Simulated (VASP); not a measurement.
# MgO2 (R-3m) in VASP: further runs, part 2 of 2

VASP 6.6.1. Earlier steps stand in the parts before.

## Step 3: Single point, LDA

Contents of INCAR:

```
SYSTEM = MgO2
ALGO = Normal
EDIFF = 1E-6
ENCUT = 600
GGA_COMPAT = .FALSE.
ISIF = 2
ISMEAR = 0
LASPH = .TRUE.
LCHARG = .TRUE.
LELF = .TRUE.
LREAL = .FALSE.
LVHAR = .TRUE.
LWAVE = .FALSE.
NBANDS = 18
NELM = 120
PREC = Accurate
SIGMA = 0.1
```

Contents of KPOINTS:

```
k-points
0
G
  6 6 6
  0 0 0
```

Contents of POSCAR:

```
MgO2
1.0
    1.6047610160      0.9265092046      3.4939788749
   -1.6047610160      0.9265092046      3.4939788749
    0.0000000000     -1.8530184092      3.4939788749
Mg O
1 2
Direct
    0.0000000000      0.0000000000      0.0000000000
    0.4287860000      0.4287860000      0.4287860000
    0.5712140000      0.5712140000      0.5712140000
```

Potentials or basis: VASP PAW LDA potentials, release 64 (Mg_sv, O).

The run is started by

```
$ cat potpaw_LDA.64/Mg_sv/POTCAR potpaw_LDA.64/O/POTCAR > POTCAR
$ mpirun -np 1 vasp_std > vasp.out
```

OUTCAR:

```text
SYSTEM = MgO2
   EDIFF = 1E-6
   ENCUT = 600
   ISIF = 2
   ISMEAR = 0
   LASPH = .TRUE.
   LREAL = .FALSE.
   NELM = 120
   PREC = Accurate

 ion  position               nearest neighbor table
   1  0.000  0.000  0.000-   3 2.11   3 2.11   2 2.11   2 2.11   3 2.11   2 2.11
   2  0.429  0.429  0.429-   3 1.49   1 2.11   1 2.11   1 2.11
   3  0.571  0.571  0.571-   2 1.49   1 2.11   1 2.11   1 2.11

  LATTYP: Found a trigonal (rhomboedric) cell.
 ALAT       =     3.9549419216
 COS(alpha) =     0.6707160928

  Lattice vectors:

 A1 = (   1.6047610160,   0.9265092046,   3.4939788749)
 A2 = (  -1.6047610160,   0.9265092046,   3.4939788749)
 A3 = (   0.0000000000,  -1.8530184092,   3.4939788749)

Analysis of symmetry for initial positions (statically):
=====================================================================
 Subroutine PRICEL returns:
 Original cell was already a primitive cell.

 Routine SETGRP: Setting up the symmetry group for a
 trigonal (rhombohedral) supercell.

 Subroutine GETGRP returns: Found 12 space group operations
 (whereof 12 operations were pure point group operations)
 out of a pool of 12 trial point group operations.

The static configuration has the point symmetry D_3d.

Analysis of symmetry for dynamics (positions and initial velocities):
=====================================================================
 Subroutine PRICEL returns:
 Original cell was already a primitive cell.

 Routine SETGRP: Setting up the symmetry group for a
 trigonal (rhombohedral) supercell.

 Subroutine GETGRP returns: Found 12 space group operations
 (whereof 12 operations were pure point group operations)
 out of a pool of 12 trial point group operations.

The dynamic configuration has the point symmetry D_3d.

 Subroutine INISYM returns: Found 12 space group operations
 (whereof 12 operations are pure point group operations),
 and found     1 'primitive' translations

----------------------------------------------------------------------------------------

                                     Primitive cell

  volume of cell :      31.1696

  direct lattice vectors                    reciprocal lattice vectors
     1.604761016  0.926509205  3.493978875     0.311572873  0.179886682  0.095402218
    -1.604761016  0.926509205  3.493978875    -0.311572873  0.179886682  0.095402218
     0.000000000 -1.853018409  3.493978875     0.000000000 -0.359773364  0.095402218

  length of vectors
     3.954941922  3.954941922  3.954941922     0.372207545  0.372207545  0.372207545

  position of ions in fractional coordinates (direct lattice)
     0.000000000  0.000000000  0.000000000
     0.428786000  0.428786000  0.428786000
     0.571214000  0.571214000  0.571214000

  ion indices of the primitive-cell ions
   primitive index   ion index
                 1           1
                 2           2
                 3           3

----------------------------------------------------------------------------------------

 KPOINTS: k-points

Automatic generation of k-mesh.
 Grid dimensions read from file:
 generate k-points for:    6    6    6

 Generating k-lattice:

  Cartesian coordinates                     Fractional coordinates (reciprocal lattice)
     0.051928812  0.029981114  0.015900370     0.166666667 -0.000000000  0.000000000
    -0.051928812  0.029981114  0.015900370    -0.000000000  0.166666667  0.000000000
     0.000000000 -0.059962227  0.015900370     0.000000000  0.000000000  0.166666667

  Length of vectors
     0.062034591  0.062034591  0.062034591

  Shift w.r.t. Gamma in fractional coordinates (k-lattice)
     0.000000000  0.000000000  0.000000000

 Subroutine IBZKPT returns following result:
 ===========================================

 Found     32 irreducible k-points:

 Following reciprocal coordinates:
            Coordinates               Weight
  0.000000  0.000000  0.000000      1.000000
  0.166667 -0.000000  0.000000      6.000000
  0.333333 -0.000000  0.000000      6.000000
  0.500000 -0.000000  0.000000      3.000000
  0.166667  0.166667  0.000000      6.000000
  0.333333  0.166667  0.000000     12.000000
[... 16 lines left out ...]
  0.500000  0.500000  0.166667      6.000000
 -0.333333  0.500000  0.166667     12.000000
 [... further k-points ...]
   k-points           NKPTS =     32   k-points in BZ     NKDIM =     32   number of bands    NBANDS=     18
   number of dos      NEDOS =    301   number of ions     NIONS =      3
   total plane-waves  NPLWV =  32768
   dimension x,y,z NGX =    32 NGY =   32 NGZ =   32
   dimension x,y,z NGXF=    64 NGYF=   64 NGZF=   64
   ions per type =               1   2
   NGX,Y,Z   is equivalent  to a cutoff of  13.45, 13.45, 13.45 a.u.
   NGXF,Y,Z  is equivalent  to a cutoff of  26.90, 26.90, 26.90 a.u.
 SYSTEM =  MgO2
   PREC   = accura    normal or accurate (medium, high low for compatibility)
   ISTART =      0    job   : 0-new  1-cont  2-samecut
   ICHARG =      2    charge: 1-file 2-atom 10-const
   ISPIN  =      1    spin polarized calculation?
   LNONCOLLINEAR =      F non collinear calculations
   LSORBIT =      F    spin-orbit coupling
   LASPH  =      T    aspherical Exc in radial PAW
   ENCUT  =  600.0 eV  44.10 Ry    6.64 a.u.   7.90  7.90  7.90*2*pi/ulx,y,z
   NELM   =    120;   NELMIN=  2; NELMDL= -5     # of ELM steps
   EDIFF  = 0.1E-05   stopping-criterion for ELM
   LREAL  =      F    real-space projection
   EDIFFG = 0.1E-04   stopping-criterion for IOM
   NSW    =      0    number of steps for IOM
   IBRION =     -1    ionic relax: 0-MD 1-quasi-New 2-CG
   NFREE  =      0    steps in history (QN), initial steepest desc. (CG)
   ISIF   =      2    stress and relaxation
   ISYM   =      2    0-nonsym 1-usesym 2-fastsym
   POTIM  = 0.5000    time-step for ionic-motion
   TEBEG  =    0.0;   TEEND  =   0.0 temperature during run
   PSTRESS=    0.0 pullay stress
   NELECT =      22.0000    total number of electrons
   NUPDOWN=      -1.0000    fix difference up-down
   EMIN   =  10.00;   EMAX   =-10.00  energy-range for DOS
   EFERMI =   0.00;   METHOD = LEGACY
   ISMEAR =     0;   SIGMA  =   0.10  broadening in eV -4-tet -1-fermi 0-gaus
   EFERMI_NEDOS =   21; number of points for ismear=-14 and -15
   IALGO  =     38    algorithm
   IMIX   =      4    mixing-type and parameters
     AMIX     =   0.40;   BMIX     =  1.00
     AMIX_MAG =   1.60;   BMIX_MAG =  1.00
  volume/ion in A,a.u.               =      10.39        70.11
  Fermi-wavevector in a.u.,A,eV,Ry     =   1.457601  2.754466 28.906928  2.124599
  Thomas-Fermi vector in A             =   2.574383
   LORBIT       =      0    0 simple, 1 ext, 2 COOP (PROOUT), +10 PAW based schemes
   GGA     = CA    functional components
   LHFCALC =     F    Hartree Fock is set to
   AEXX    =    0.0000 exact exchange contribution
   IVDW    =     0    specifies the selected vdW correction
   LEPSILON=     F    determine dielectric tensor
   LRPA    =     F    only Hartree local field effects (RPA)
 non-spin polarized calculation
 Gauss-broadening in eV      SIGMA  =   0.10
  energy-cutoff  :      600.00
  volume of cell :       31.17
 maximum number of plane-waves:      1060
   NGX = 15   NGY = 15   NGZ = 15

 number of electron      22.0000005 magnetization

 Free energy of the ion-electron system (eV)
  ---------------------------------------------------
  ext. energy  EPLUGINS =         0.00000000
  ---------------------------------------------------
  free energy    TOTEN  =       -18.29304939 eV

  energy without entropy =      -18.29304939  energy(sigma->0) =      -18.29304939

 E-fermi :   2.8601     XC(G=0): -11.0049

 val. band max:        2.1995378941   @ k =   0.5000   0.5000   0.5000
 cond. band min:       4.3605568507   @ k =   0.5000   0.5000   0.5000
 fundamental gap:      2.1610189566
 Fermi energy:         2.8600922837

 k-point     1 :       0.0000    0.0000    0.0000
  band No.  band energies     occupation
      1     -70.3321      2.00000
      2     -37.8456      2.00000
      3     -37.8206      2.00000
      4     -37.8206      2.00000
      5     -18.8682      2.00000
      6     -12.0026      2.00000
[... 10 lines left out ...]
     17      16.6970      0.00000
     18      18.3954      0.00000
[... 463 lines left out ...]
 k-point    24 :      -0.3333    0.5000    0.1667
  band No.  band energies     occupation
      1     -70.3299      2.00000
      2     -37.8504      2.00000
      3     -37.8424      2.00000
      4     -37.8332      2.00000
      5     -18.2233      2.00000
      6     -12.7713      2.00000
[... 10 lines left out ...]
     17      17.3500      0.00000
     18      19.5926      0.00000

 [... further k-points ...]
[... 5 lines left out ...]
  --------------------------------------------------------------------------------------
  -------------------------------------------------------------------------------------
  Total       -1.6882518     -1.6882518     -2.2828914      0.0000000      0.0000000      0.0000000
  in kB      -86.7793067    -86.7793068   -117.3448948      0.0000000      0.0000000      0.0000000
  external PRESSURE =     -96.9678361 kB  Pullay stress =       0.0000000 kB

 VOLUME and BASIS-vectors are now :
 -----------------------------------------------------------------------------
  energy-cutoff  :      600.00
  volume of cell :       31.17
      direct lattice vectors                 reciprocal lattice vectors
     1.604761016  0.926509205  3.493978875     0.311572873  0.179886682  0.095402218
    -1.604761016  0.926509205  3.493978875    -0.311572873  0.179886682  0.095402218
     0.000000000 -1.853018409  3.493978875     0.000000000 -0.359773364  0.095402218

 POSITION                                       TOTAL-FORCE (eV/Angst)
 -----------------------------------------------------------------------------------
      0.00000      0.00000      0.00000         0.000000      0.000000     -0.000000
      0.00000      0.00000      4.49451         0.000000      0.000000      0.264250
      0.00000      0.00000      5.98743         0.000000      0.000000     -0.264250
 -----------------------------------------------------------------------------------
    total drift:                               -0.000000      0.000000      0.000000

  FREE ENERGIE OF THE ION-ELECTRON SYSTEM (eV)
  ---------------------------------------------------
  free  energy   TOTEN  =       -18.2930493887 eV

  energy  without entropy=      -18.2930493887  energy(sigma->0) =      -18.29304939
```

OSZICAR:

```text
N       E                     dE             d eps       ncg     rms          rms(c)
DAV:   1     0.187949153617E+03    0.18795E+03   -0.15107E+04  1152   0.150E+03
DAV:   2    -0.118821619888E+02   -0.19983E+03   -0.19461E+03  1388   0.392E+02
DAV:   3    -0.196895509741E+02   -0.78074E+01   -0.77766E+01  1500   0.789E+01
DAV:   4    -0.198000829735E+02   -0.11053E+00   -0.11049E+00  1400   0.888E+00
DAV:   5    -0.198023949426E+02   -0.23120E-02   -0.23119E-02  1346   0.954E-01    0.936E+00
DAV:   6    -0.184736481841E+02    0.13287E+01   -0.27115E+00  1230   0.109E+01    0.403E+00
DAV:   7    -0.183207836271E+02    0.15286E+00   -0.22220E-01  1422   0.356E+00    0.179E+00
DAV:   8    -0.182935558202E+02    0.27228E-01   -0.53675E-02  1254   0.195E+00    0.240E-01
DAV:   9    -0.182931533351E+02    0.40249E-03   -0.73568E-03  1362   0.571E-01    0.105E-01
DAV:  10    -0.182930470554E+02    0.10628E-03   -0.75876E-04  1258   0.214E-01    0.282E-02
DAV:  11    -0.182930490380E+02   -0.19826E-05   -0.31724E-05  1488   0.438E-02    0.775E-03
DAV:  12    -0.182930493887E+02   -0.35073E-06   -0.17424E-06  1304   0.109E-02
   1 F= -.18293049E+02 E0= -.18293049E+02  d E =-.609812E-22
```

stdout:

```text
POSCAR found type information on POSCAR MgO
 POSCAR found :  2 types and       3 ions
 scaLAPACK will be used
 LDA part: xc-table for (Slater(with rela. corr.)+CA(PZ))
 , standard interpolation
 POSCAR, INCAR and KPOINTS ok, starting setup
 FFT: planning ... GRIDC
 FFT: planning ... GRID_SOFT
 FFT: planning ... GRID
 WAVECAR not read
 entering main loop
```

Wall time 30 s (1 thread of AMD EPYC 7R43 (Zen 3), shared host); peak memory 0.12 GiB.

Results:

```
Free energy            : -18.2930 eV
Pressure               : -9.7 GPa
Largest force          : 0.264 eV/Å
Band gap on the k mesh : 2.16 eV, direct
```

Forces on the atoms (eV/Å):
```
Mg   0.000  0.000  0.000
O    0.000  0.000  0.264
O    0.000  0.000 -0.264
```

Caveat: the cutoff is under 1.25 times the usual one of these potentials, so pressure, stress and relaxed cells hold a basis-set (Pulay) error.

Checking the settings:

There is a fault in the input of one of the VASP runs behind these results (MgO2, LDA, 6×6×6 mesh, Mg_sv). ENCUT = 600 eV leaves little margin over the default cutoff (ENMAX) of the Mg_sv potential. An incomplete basis shows most in the stress, where it acts as a false pressure (Pulay stress), and so also in a relaxed cell. The usual choice for stresses is about 1.3 times the largest ENMAX.

So the calculation was run again with this line in the INCAR, and nothing else changed:

```
ENCUT = 650
```

|  | first run | second run |
| --- | --- | --- |
| pressure (GPa) | -9.70 | -9.95 |
| gap on the k mesh (eV) | 2.16 | 2.16 |
| largest force on an atom (eV/Å) | 0.264 | 0.273 |

With the change the pressure falls by 0.25 GPa. As far as this setting goes, the second run's values are the better ones. The other settings and the input cell are as before, and weren't tested.

Both runs used VASP 6.6.1, the later one in a build with local bug fixes that don't change this comparison. The second took 20 s on one core of an Intel Xeon 6975P-C, on a shared host.
